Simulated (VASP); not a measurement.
# Mg7CoO8 (a cell with a defect) in VASP: further runs, part 2 of 2

VASP 6.6.1. Earlier steps stand in the parts before.

## (3) Single point, LDA+U, collinear spin, ferromagnetic start

INCAR

```
SYSTEM = Mg7CoO8
  PREC = Accurate
  ENCUT = 520
  EDIFF = 1E-6
  ISMEAR = 0
  SIGMA = 0.01
  LREAL = Auto
  LASPH = .True.
  NELM = 200
  ALGO = Normal
  ISIF = 2
  LWAVE = .False.
  LCHARG = .False.
  ISPIN = 2
  MAGMOM = 0 0 0 0 0.01 0 0 2.79 0.05 0.05 0 0.05 0.06 0 0.05 0.05
  LORBIT = 11
  LMAXMIX = 4
  LDAU = .True.
  LDAUTYPE = 2
  LDAUL = -1 2 -1
  LDAUU = 0 3.2 0
  LDAUJ = 0 0 0
  LDAUPRINT = 1
  NBANDS = 86
  ISYM = 0
  GGA_COMPAT = .False.
```

KPOINTS

```
regular mesh
0
Gamma
  2 2 2
  0 0 0
```

POSCAR

```
Mg7CoO8
1.0
    0.0000000000      4.3481000000      4.3481000000
    4.3481000000      0.0000000000      4.3481000000
    4.3481000000      4.3481000000      0.0000000000
Mg Co O
7 1 8
Direct
    0.9878010300      0.0057530400      0.9997875400
    0.0118038800      0.9804527600      0.5056642300
    0.9940867800      0.4995929100      0.5018981300
    0.4854816700      0.0118115900      0.0032462600
    0.5000057000      0.0016869000      0.4901239900
    0.4926855500      0.5014766500      0.9922720000
    0.5042112800      0.4837419100      0.5051861700
    0.9925552600      0.4956245300      0.0071453000
    0.2465326700      0.2464134700      0.2544617500
    0.2505876800      0.2420425700      0.7473136800
    0.2398825400      0.7674873200      0.2447471300
    0.2519085200      0.7454308000      0.7508721200
    0.7450322800      0.2540688200      0.2419650800
    0.7568658400      0.2451120500      0.7499844900
    0.7513899700      0.7565027500      0.2479999100
    0.7497856600      0.7444421100      0.7378618100
```

Potentials or basis: VASP PAW LDA potentials, release 64 (Mg_sv, Co_sv, O).

On the command line:

```sh
cat potpaw_LDA.64/Mg_sv/POTCAR potpaw_LDA.64/Co_sv/POTCAR potpaw_LDA.64/O/POTCAR > POTCAR
mpirun -np 1 vasp_std > vasp.out
```

OUTCAR:

```text
SYSTEM = Mg7CoO8
   PREC = Accurate
   ENCUT = 520
   EDIFF = 1E-6
   ISMEAR = 0
   LREAL = Auto
   LASPH = .True.
   NELM = 200
   ISIF = 2
   ISPIN = 2
   LORBIT = 11
   ISYM = 0

 ion  position               nearest neighbor table
   1  0.988  0.006  1.000-  14 2.09  15 2.11
   2  0.012  0.980  0.506-  11 2.07  12 2.11
   3  0.994  0.500  0.502-  16 2.09
   4  0.485  0.012  0.003-   9 2.11
   5  0.500  0.002  0.490-  15 2.12   9 2.13
   6  0.493  0.501  0.992-  12 2.10
   7  0.504  0.484  0.505-
   8  0.993  0.496  0.007-  13 2.13   9 2.18  15 2.18  12 2.21  16 2.23  10 2.23
   9  0.247  0.246  0.254-   4 2.11   5 2.13   8 2.18
  10  0.251  0.242  0.747-   8 2.23
  11  0.240  0.767  0.245-   2 2.07
  12  0.252  0.745  0.751-   6 2.10   2 2.11   8 2.21
  13  0.745  0.254  0.242-   8 2.13
  14  0.757  0.245  0.750-   1 2.09
  15  0.751  0.757  0.248-   1 2.11   5 2.12   8 2.18
  16  0.750  0.744  0.738-   3 2.09   8 2.23

IMPORTANT INFORMATION: All symmetrisations will be switched off!
NOSYMM: (Re-)initialisation of all symmetry stuff for point group C_1.

----------------------------------------------------------------------------------------

[... 1526 lines left out ...]
  energy-cutoff  :      520.00
  volume of cell :      164.41
      direct lattice vectors                 reciprocal lattice vectors
     0.000000000  4.348100000  4.348100000    -0.114992755  0.114992755  0.114992755
     4.348100000  0.000000000  4.348100000     0.114992755 -0.114992755  0.114992755
     4.348100000  4.348100000  0.000000000     0.114992755  0.114992755 -0.114992755

 POSITION                                       TOTAL-FORCE (eV/Angst)
 -----------------------------------------------------------------------------------
      4.37219      8.64223      4.32007        -0.173433      0.424040      0.201768
      6.46179      2.25000      4.31443         0.214554     -0.359268     -0.123043
      4.35458      6.50469      6.49467        -0.045622      0.015090      0.191905
      0.06547      2.12504      2.16228        -0.610171      0.146637     -0.289556
      2.13844      4.30518      2.18141         0.172841      0.393400     -0.135392
      6.49497      6.45674      4.32272         0.392109      0.200157      0.368321
[... 8 lines left out ...]
      4.36768      4.34545      6.55647        -0.206078     -0.220506     -0.414021
      6.44521      6.46844      6.49705         0.443617      0.253799      0.120502
 -----------------------------------------------------------------------------------
    total drift:                               -0.002478      0.011361     -0.006027

  FREE ENERGIE OF THE ION-ELECTRON SYSTEM (eV)
  ---------------------------------------------------
  free  energy   TOTEN  =      -104.4009654666 eV

  energy  without entropy=     -104.4009654666  energy(sigma->0) =     -104.40096547

 total charge

# of ion       s       p       d       tot
------------------------------------------
    1        2.068   6.001   0.037   8.106
    2        2.068   5.999   0.035   8.101
    3        2.067   5.999   0.035   8.101
    4        2.067   5.997   0.034   8.098
    5        2.068   6.000   0.036   8.103
    6        2.067   5.997   0.034   8.098
[... 8 lines left out ...]
   15        1.530   3.473   0.000   5.003
   16        1.531   3.466   0.000   4.997
--------------------------------------------------
tot         28.855  75.862   6.909 111.626

 magnetization (x)

# of ion       s       p       d       tot
------------------------------------------
    1       -0.000  -0.000  -0.000  -0.000
    2       -0.000  -0.000  -0.000  -0.000
    3       -0.000  -0.000  -0.000  -0.000
    4       -0.000  -0.000  -0.000  -0.000
    5        0.003   0.003   0.001   0.006
    6       -0.000  -0.000  -0.000  -0.000
[... 8 lines left out ...]
   15        0.004   0.042   0.000   0.045
   16        0.004   0.041   0.000   0.044
--------------------------------------------------
tot          0.032   0.251   2.583   2.866
```

stdout:

```text
POSCAR found type information on POSCAR MgCoO
 POSCAR found :  3 types and      16 ions
 scaLAPACK will be used
 LDA part: xc-table for (Slater(with rela. corr.)+CA(PZ))
 , standard interpolation
 POSCAR, INCAR and KPOINTS ok, starting setup
 FFT: planning ... GRIDC
 FFT: planning ... GRID_SOFT
 FFT: planning ... GRID
 WAVECAR not read
 entering main loop
```

Run time: 19 min. Hardware: 1 thread of Intel Xeon Platinum 8124M at 3.00GHz (Skylake/Cascade Lake), shared host; peak memory 0.37 GiB.

What came out:

```yaml
Free_energy: -104.4010 eV
Largest_force: 0.691 eV/Å
Band_gap_on_the_k_mesh: 1.98 eV
Net_moment: 3.00 μB per cell
Site_moments: Mg -0.00, +0.01 (equal values listed once); Co +2.60; O +0.04, -0.00, +0.05 (equal values listed once) μB
Valence_electrons_inside_the_program's_atomic_spheres: Mg 8.11, 8.10, 8.09 (equal values listed once); Co 14.87; O 5.01, 5.00, 5.02 (equal values listed once)
```

Forces in eV/Å, atoms in the order of the input:
```
Mg  -0.173  0.424  0.202
Mg   0.215 -0.359 -0.123
Mg  -0.046  0.015  0.192
Mg  -0.610  0.147 -0.290
Mg   0.173  0.393 -0.135
Mg   0.392  0.200  0.368
Mg   0.060 -0.377  0.268
Co  -0.046 -0.279  0.099
O   -0.015 -0.080  0.199
O    0.172 -0.019  0.380
O   -0.455  0.454 -0.249
O   -0.211 -0.108 -0.183
O    0.320  0.066 -0.058
O   -0.012 -0.511 -0.376
O   -0.206 -0.221 -0.414
O    0.444  0.254  0.121
```

Levels at points of the mesh, in eV from the valence-band top:
Spin up:
```tsv
k point	band 65	band 66	band 67	band 68	band 69	band 70	band 71	band 72	band 73	band 74
(0.00, 0.00, 0.00)	-1.05	-1.03	-1.00	-0.25	-0.21	2.64	6.06	6.09	6.12	6.16
(0.50, 0.00, 0.00)	-1.35	-1.31	-1.25	-0.45	-0.43	4.98	5.08	7.44	7.61	7.79
(0.00, 0.50, 0.00)	-1.35	-1.31	-1.22	-0.46	-0.41	4.92	5.13	7.51	7.55	7.74
(0.00, 0.00, 0.50)	-1.38	-1.33	-1.21	-0.50	-0.39	4.96	5.10	7.48	7.52	7.82
(0.50, 0.50, 0.50)	-1.41	-1.31	-1.22	-0.50	-0.44	4.92	5.17	7.56	7.63	7.71
(0.50, 0.50, 0.00)	-1.51	-1.40	-1.37	-1.22	-0.25	5.78	5.98	7.30	7.36	7.46
(0.00, 0.50, 0.50)	-1.54	-1.44	-1.34	-1.22	-0.21	5.77	5.96	7.26	7.37	7.50
(0.50, 0.00, 0.50)	-1.56	-1.42	-1.34	-1.21	-0.22	5.75	5.98	7.21	7.39	7.53
```
Spin down:
```
           k point  band 64  band 65  band 66  band 67  band 68  band 69
(0.00, 0.00, 0.00)    -0.97    -0.25    -0.23     1.98     2.73     3.36
(0.50, 0.00, 0.00)    -1.25    -0.24    -0.06     2.10     3.21     3.23
(0.00, 0.50, 0.00)    -1.23    -0.20    -0.16     2.07     3.24     3.26
(0.00, 0.00, 0.50)    -1.25    -0.23    -0.08     2.11     3.20     3.23
(0.50, 0.50, 0.50)    -1.22    -0.23    -0.08     2.11     3.18     3.22
(0.50, 0.50, 0.00)    -1.45    -0.29     0.00     2.17     2.82     3.37
(0.00, 0.50, 0.50)    -1.46    -0.24    -0.01     2.14     2.85     3.37
(0.50, 0.00, 0.50)    -1.43    -0.22    -0.02     2.15     2.85     3.37
```

Eigenvalues of the final occupation matrices:
```
    site  spin  trace               eigenvalues
site 8 d     1   4.64  0.91 0.91 0.92 0.95 0.95
site 8 d     2   2.05  0.03 0.11 0.12 0.90 0.90
```

Caveat: the k points lie up to 0.63 Å⁻¹ apart; the cutoff is under 1.25 times the usual one of these potentials, so pressure, stress and relaxed cells hold a basis-set (Pulay) error.

## (4) Single point, LDA+U, collinear spin, ferromagnetic start

INCAR

```
SYSTEM = Mg7CoO8
PREC = Accurate
ENCUT = 520
EDIFF = 1E-6
ISMEAR = 0
SIGMA = 0.01
LREAL = Auto
LASPH = .TRUE.
NELM = 200
ALGO = Normal
ISIF = 2
LWAVE = .FALSE.
LCHARG = .FALSE.
ISPIN = 2
MAGMOM = 0 0 0 0 0.01 0 0 2.78 0.04 0.06 0 0.06 0.07 0 0.06 0.04
LORBIT = 11
LMAXMIX = 4
LDAU = .TRUE.
LDAUTYPE = 2
LDAUL = -1 2 -1
LDAUU = 0 3.2 0
LDAUJ = 0 0 0
LDAUPRINT = 1
NBANDS = 86
ISYM = 0
GGA_COMPAT = .FALSE.
```

KPOINTS

```
regular mesh
0
G
  2 2 2
  0 0 0
```

POSCAR is that of step 3.

On the command line:

```sh
cat potpaw_LDA.64/Mg_sv/POTCAR potpaw_LDA.64/Co_sv/POTCAR potpaw_LDA.64/O/POTCAR > POTCAR
mpirun -np 1 vasp_std > vasp.out
```

Wall time 15 min (1 thread of Intel Xeon Platinum 8375C at 2.90GHz (Ice Lake), shared host); peak memory 0.37 GiB.

Results (log left out):

* Free energy: -104.4010 eV
* Largest force: 0.691 eV/Å
* Band gap on the k mesh: 1.98 eV
* Net moment: 3.00 μB per cell
* Site moments: Mg -0.00, +0.01 (equal values listed once); Co +2.60; O +0.04, -0.00, +0.05 (equal values listed once) μB
* Valence electrons inside the program's atomic spheres: Mg 8.11, 8.10, 8.09 (equal values listed once); Co 14.87; O 5.01, 5.00, 5.02 (equal values listed once)

Forces on the atoms (eV/Å):
```
Mg  -0.173  0.424  0.202
Mg   0.215 -0.359 -0.123
Mg  -0.046  0.015  0.192
Mg  -0.610  0.147 -0.290
Mg   0.173  0.393 -0.135
Mg   0.392  0.200  0.368
Mg   0.060 -0.377  0.268
Co  -0.046 -0.279  0.099
O   -0.015 -0.080  0.199
O    0.172 -0.019  0.380
O   -0.455  0.454 -0.249
O   -0.211 -0.108 -0.182
O    0.320  0.066 -0.058
O   -0.012 -0.511 -0.376
O   -0.207 -0.221 -0.414
O    0.444  0.254  0.120
```

Levels at points of the mesh, in eV from the valence-band top:
Spin up:
| k point | band 65 | band 66 | band 67 | band 68 | band 69 | band 70 | band 71 | band 72 | band 73 | band 74 |
| --- | --- | --- | --- | --- | --- | --- | --- | --- | --- | --- |
| (0.00, 0.00, 0.00) | -1.05 | -1.03 | -1.00 | -0.25 | -0.21 | 2.64 | 6.06 | 6.09 | 6.12 | 6.16 |
| (0.50, 0.00, 0.00) | -1.35 | -1.31 | -1.25 | -0.45 | -0.43 | 4.98 | 5.08 | 7.44 | 7.61 | 7.79 |
| (0.00, 0.50, 0.00) | -1.35 | -1.31 | -1.22 | -0.46 | -0.41 | 4.92 | 5.13 | 7.51 | 7.55 | 7.74 |
| (0.00, 0.00, 0.50) | -1.38 | -1.33 | -1.21 | -0.50 | -0.39 | 4.96 | 5.10 | 7.48 | 7.52 | 7.82 |
| (0.50, 0.50, 0.50) | -1.41 | -1.31 | -1.22 | -0.50 | -0.44 | 4.92 | 5.17 | 7.56 | 7.63 | 7.71 |
| (0.50, 0.50, 0.00) | -1.51 | -1.40 | -1.37 | -1.22 | -0.25 | 5.78 | 5.98 | 7.30 | 7.36 | 7.46 |
| (0.00, 0.50, 0.50) | -1.54 | -1.44 | -1.34 | -1.22 | -0.21 | 5.77 | 5.96 | 7.26 | 7.37 | 7.50 |
| (0.50, 0.00, 0.50) | -1.56 | -1.42 | -1.34 | -1.21 | -0.22 | 5.75 | 5.98 | 7.21 | 7.39 | 7.53 |
Spin down:
| k point | band 64 | band 65 | band 66 | band 67 | band 68 | band 69 |
| --- | --- | --- | --- | --- | --- | --- |
| (0.00, 0.00, 0.00) | -0.97 | -0.25 | -0.23 | 1.98 | 2.73 | 3.36 |
| (0.50, 0.00, 0.00) | -1.25 | -0.24 | -0.06 | 2.10 | 3.21 | 3.23 |
| (0.00, 0.50, 0.00) | -1.23 | -0.20 | -0.16 | 2.07 | 3.24 | 3.26 |
| (0.00, 0.00, 0.50) | -1.25 | -0.23 | -0.08 | 2.11 | 3.20 | 3.23 |
| (0.50, 0.50, 0.50) | -1.22 | -0.23 | -0.08 | 2.11 | 3.18 | 3.22 |
| (0.50, 0.50, 0.00) | -1.45 | -0.29 | 0.00 | 2.17 | 2.82 | 3.37 |
| (0.00, 0.50, 0.50) | -1.46 | -0.24 | -0.01 | 2.14 | 2.85 | 3.37 |
| (0.50, 0.00, 0.50) | -1.43 | -0.22 | -0.02 | 2.15 | 2.85 | 3.37 |

Eigenvalues of the final occupation matrices:
```tsv
site	spin	trace	eigenvalues
site 8 d	1	4.64	0.91 0.91 0.92 0.95 0.95
site 8 d	2	2.05	0.03 0.11 0.12 0.90 0.90
```

Caveat: the k points lie up to 0.63 Å⁻¹ apart; the cutoff is under 1.25 times the usual one of these potentials, so pressure, stress and relaxed cells hold a basis-set (Pulay) error. The state reached can hang on the start; a lower one may exist.

## (5) Single point, LDA+U, collinear spin, ferromagnetic start

INCAR

```
SYSTEM = Mg7CoO8
ALGO = Normal ; EDIFF = 1E-6
ENCUT = 750 ; GGA = CA
GGA_COMPAT = .FALSE. ; ISIF = 2
ISMEAR = 0 ; ISPIN = 2
ISYM = 0 ; LASPH = .TRUE.
LCHARG = .FALSE. ; LDAU = .TRUE.
LDAUJ = 0 0 0 ; LDAUL = -1 2 -1
LDAUPRINT = 1 ; LDAUTYPE = 2
LDAUU = 0 3.2 0 ; LMAXMIX = 4
LORBIT = 11 ; LREAL = Auto
LWAVE = .FALSE. ; MAGMOM = 0 0 0 0 0 0 0 3 0 0 0 0 0 0 0 0
NBANDS = 86 ; NELM = 200
PREC = Accurate ; SIGMA = 0.01
```

KPOINTS

```
k-points
0
G
  2 2 2
  0 0 0
```

POSCAR is that of step 4.

On the command line:

```sh
cat potpaw_LDA.64/Mg_sv/POTCAR potpaw_LDA.64/Co_sv/POTCAR potpaw_LDA.64/O/POTCAR > POTCAR
mpirun -np 1 vasp_std > vasp.out
```

It took 17 min on 1 thread of Intel Xeon 6975P-C (Granite Rapids), shared host; peak memory 0.52 GiB.

Results (log left out):

- Free energy: -104.3804 eV
- Pressure: -17.5 GPa
- Largest force: 0.689 eV/Å
- Band gap on the k mesh: 1.99 eV
- Net moment: 3.00 μB per cell
- Site moments: Mg -0.00, +0.01 (equal values listed once); Co +2.60; O +0.04, -0.00, +0.05 (equal values listed once) μB
- Valence electrons inside the program's atomic spheres: Mg 8.11, 8.10, 8.09 (equal values listed once); Co 14.88; O 5.01, 5.00, 5.02 (equal values listed once)

Forces on the atoms (eV/Å):
```
Mg  -0.173  0.421  0.203
Mg   0.212 -0.356 -0.121
Mg  -0.042  0.013  0.192
Mg  -0.608  0.144 -0.291
Mg   0.171  0.393 -0.135
Mg   0.391  0.197  0.370
Mg   0.057 -0.375  0.265
Co  -0.046 -0.277  0.096
O   -0.016 -0.081  0.189
O    0.173 -0.014  0.381
O   -0.454  0.450 -0.246
O   -0.214 -0.106 -0.184
O    0.326  0.062 -0.053
O   -0.012 -0.513 -0.375
O   -0.204 -0.217 -0.410
O    0.440  0.258  0.118
```

Stress tensor (GPa, compression positive):
```
-17.21   0.22  -0.01
  0.22 -17.36   0.01
 -0.01   0.01 -17.90
```

Levels at points of the mesh, in eV from the valence-band top:
Spin up:
| k point | band 65 | band 66 | band 67 | band 68 | band 69 | band 70 | band 71 | band 72 | band 73 | band 74 |
| --- | --- | --- | --- | --- | --- | --- | --- | --- | --- | --- |
| (0.00, 0.00, 0.00) | -1.04 | -1.02 | -0.99 | -0.24 | -0.21 | 2.64 | 6.07 | 6.10 | 6.14 | 6.17 |
| (0.50, 0.00, 0.00) | -1.34 | -1.31 | -1.25 | -0.45 | -0.42 | 4.99 | 5.08 | 7.45 | 7.62 | 7.79 |
| (0.00, 0.50, 0.00) | -1.34 | -1.31 | -1.22 | -0.46 | -0.41 | 4.93 | 5.14 | 7.52 | 7.56 | 7.75 |
| (0.00, 0.00, 0.50) | -1.37 | -1.32 | -1.20 | -0.50 | -0.39 | 4.97 | 5.10 | 7.49 | 7.53 | 7.83 |
| (0.50, 0.50, 0.50) | -1.40 | -1.30 | -1.22 | -0.49 | -0.43 | 4.93 | 5.18 | 7.56 | 7.64 | 7.72 |
| (0.50, 0.50, 0.00) | -1.51 | -1.40 | -1.36 | -1.21 | -0.24 | 5.78 | 5.98 | 7.31 | 7.37 | 7.46 |
| (0.00, 0.50, 0.50) | -1.53 | -1.43 | -1.33 | -1.22 | -0.21 | 5.77 | 5.96 | 7.27 | 7.38 | 7.51 |
| (0.50, 0.00, 0.50) | -1.55 | -1.42 | -1.34 | -1.21 | -0.22 | 5.76 | 5.99 | 7.21 | 7.39 | 7.53 |
Spin down:
```tsv
k point	band 63	band 64	band 65	band 66	band 67	band 68	band 69	band 70
(0.00, 0.00, 0.00)	-0.98	-0.97	-0.25	-0.23	1.99	2.73	3.37	3.37
(0.50, 0.00, 0.00)	-1.27	-1.24	-0.24	-0.06	2.12	3.22	3.25	5.12
(0.00, 0.50, 0.00)	-1.25	-1.22	-0.20	-0.16	2.08	3.25	3.27	5.06
(0.00, 0.00, 0.50)	-1.29	-1.24	-0.23	-0.08	2.12	3.21	3.24	5.09
(0.50, 0.50, 0.50)	-1.29	-1.21	-0.23	-0.08	2.13	3.19	3.23	5.04
(0.50, 0.50, 0.00)	-1.47	-1.44	-0.29	0.00	2.19	2.83	3.38	5.97
(0.00, 0.50, 0.50)	-1.49	-1.45	-0.24	-0.01	2.16	2.86	3.38	5.99
(0.50, 0.00, 0.50)	-1.52	-1.42	-0.22	-0.02	2.16	2.86	3.38	5.99
```

Eigenvalues of the final occupation matrices:
```
    site  spin  trace               eigenvalues
site 8 d     1   4.65  0.91 0.91 0.92 0.95 0.95
site 8 d     2   2.06  0.03 0.11 0.12 0.90 0.90
```

Caveat: the k points lie up to 0.63 Å⁻¹ apart.

## (6) Single point, LDA+U, collinear spin, ferromagnetic start

INCAR

```
SYSTEM = Mg7CoO8
PREC = Accurate
ENCUT = 750
EDIFF = 1E-6
ISMEAR = 0
SIGMA = 0.01
LREAL = Auto
LASPH = .TRUE.
NELM = 200
ALGO = Normal
ISIF = 2
LWAVE = .FALSE.
LCHARG = .FALSE.
ISPIN = 2
MAGMOM = 0 0 0 0 0.01 0 0 2.78 0.04 0.06 0 0.06 0.07 0 0.06 0.04
LORBIT = 11
LMAXMIX = 4
LDAU = .TRUE.
LDAUTYPE = 2
LDAUL = -1 2 -1
LDAUU = 0 3.2 0
LDAUJ = 0 0 0
LDAUPRINT = 1
NBANDS = 86
ISYM = 0
GGA_COMPAT = .FALSE.
```

KPOINTS

```
regular mesh
0
G
  2 2 2
  0 0 0
```

POSCAR is that of step 5.

Potentials or basis: VASP PAW LDA potentials, release 64 (Mg_sv, Co_sv, O).

On the command line:

```sh
cat potpaw_LDA.64/Mg_sv/POTCAR potpaw_LDA.64/Co_sv/POTCAR potpaw_LDA.64/O/POTCAR > POTCAR
mpirun -np 1 vasp_std > vasp.out
```

Run time: 21 min. Hardware: 1 thread of Intel Xeon 6975P-C (Granite Rapids), shared host; peak memory 0.52 GiB.

The run converged. Its results:

```yaml
Free_energy: -104.3804 eV
Pressure: -17.5 GPa
Largest_force: 0.689 eV/Å
Band_gap_on_the_k_mesh: 1.99 eV
Net_moment: 3.00 μB per cell
Site_moments: Mg -0.00, +0.01 (equal values listed once); Co +2.60; O +0.04, -0.00, +0.05 (equal values listed once) μB
Valence_electrons_inside_the_program's_atomic_spheres: Mg 8.11, 8.10, 8.09 (equal values listed once); Co 14.88; O 5.01, 5.00, 5.02 (equal values listed once)
```

Forces on the atoms (eV/Å):
```
Mg  -0.172  0.421  0.203
Mg   0.212 -0.356 -0.121
Mg  -0.042  0.013  0.192
Mg  -0.608  0.143 -0.291
Mg   0.171  0.393 -0.135
Mg   0.391  0.197  0.370
Mg   0.057 -0.375  0.265
Co  -0.046 -0.277  0.096
O   -0.016 -0.081  0.189
O    0.173 -0.014  0.381
O   -0.454  0.450 -0.246
O   -0.214 -0.106 -0.184
O    0.326  0.062 -0.053
O   -0.012 -0.513 -0.375
O   -0.204 -0.217 -0.410
O    0.440  0.258  0.118
```

Stress tensor (GPa, compression positive):
```
-17.22   0.22  -0.01
  0.22 -17.36   0.01
 -0.01   0.01 -17.89
```

Levels at points of the mesh, in eV from the valence-band top:
Spin up:
```tsv
k point	band 66	band 67	band 68	band 69	band 70	band 71	band 72	band 73
(0.00, 0.00, 0.00)	-1.03	-0.99	-0.24	-0.21	2.64	6.07	6.10	6.14
(0.50, 0.00, 0.00)	-1.31	-1.25	-0.45	-0.42	4.99	5.08	7.45	7.62
(0.00, 0.50, 0.00)	-1.31	-1.22	-0.46	-0.41	4.93	5.14	7.52	7.56
(0.00, 0.00, 0.50)	-1.32	-1.20	-0.50	-0.39	4.97	5.10	7.49	7.53
(0.50, 0.50, 0.50)	-1.30	-1.22	-0.49	-0.43	4.93	5.18	7.56	7.64
(0.50, 0.50, 0.00)	-1.40	-1.36	-1.21	-0.24	5.78	5.98	7.31	7.37
(0.00, 0.50, 0.50)	-1.43	-1.33	-1.22	-0.21	5.77	5.96	7.27	7.38
(0.50, 0.00, 0.50)	-1.42	-1.34	-1.21	-0.22	5.76	5.99	7.21	7.39
```
Spin down:
```tsv
k point	band 64	band 65	band 66	band 67	band 68	band 69
(0.00, 0.00, 0.00)	-0.97	-0.25	-0.23	1.99	2.73	3.37
(0.50, 0.00, 0.00)	-1.24	-0.24	-0.06	2.11	3.22	3.25
(0.00, 0.50, 0.00)	-1.22	-0.20	-0.16	2.08	3.25	3.27
(0.00, 0.00, 0.50)	-1.24	-0.23	-0.08	2.12	3.21	3.24
(0.50, 0.50, 0.50)	-1.21	-0.23	-0.08	2.13	3.19	3.23
(0.50, 0.50, 0.00)	-1.44	-0.29	0.00	2.19	2.83	3.38
(0.00, 0.50, 0.50)	-1.45	-0.24	-0.01	2.16	2.86	3.38
(0.50, 0.00, 0.50)	-1.42	-0.22	-0.02	2.16	2.86	3.38
```

Eigenvalues of the final occupation matrices:
| site | spin | trace | eigenvalues |
| --- | --- | --- | --- |
| site 8 d | 1 | 4.65 | 0.91 0.91 0.92 0.95 0.95 |
| site 8 d | 2 | 2.06 | 0.03 0.11 0.12 0.90 0.90 |

Caveat: the k points lie up to 0.63 Å⁻¹ apart.

Follow-up:

There is a fault in the input of some of the VASP runs behind these results. With these potentials the plane-wave cutoff is too low for an accurate stress. An incomplete basis shows most in the stress, where it acts as a false pressure (Pulay stress), and so also in a relaxed cell. The usual choice for stresses is about 1.3 times the largest ENMAX.

The runs in the next table were repeated with the change shown and all else as before. No other runs are compared here.

| run | change | quantity | first run | second run |
| --- | --- | --- | --- | --- |
| step 3: Mg7CoO8, LDA+U, 2×2×2 mesh, Mg_sv Co_sv | ENCUT 520 → 650 | gap on the k mesh (eV) | 1.98 | 1.99 |
| step 4: Mg7CoO8, LDA+U, 2×2×2 mesh, Mg_sv Co_sv | ENCUT 520 → 650 | gap on the k mesh (eV) | 1.98 | 1.99 |

The values in the table hardly move, which could only be known by checking.

All runs used VASP 6.6.1, the later ones in a build with local bug fixes that don't change this comparison. The second runs took 24 min to 55 min each on one core of an Intel Xeon, on a shared host.
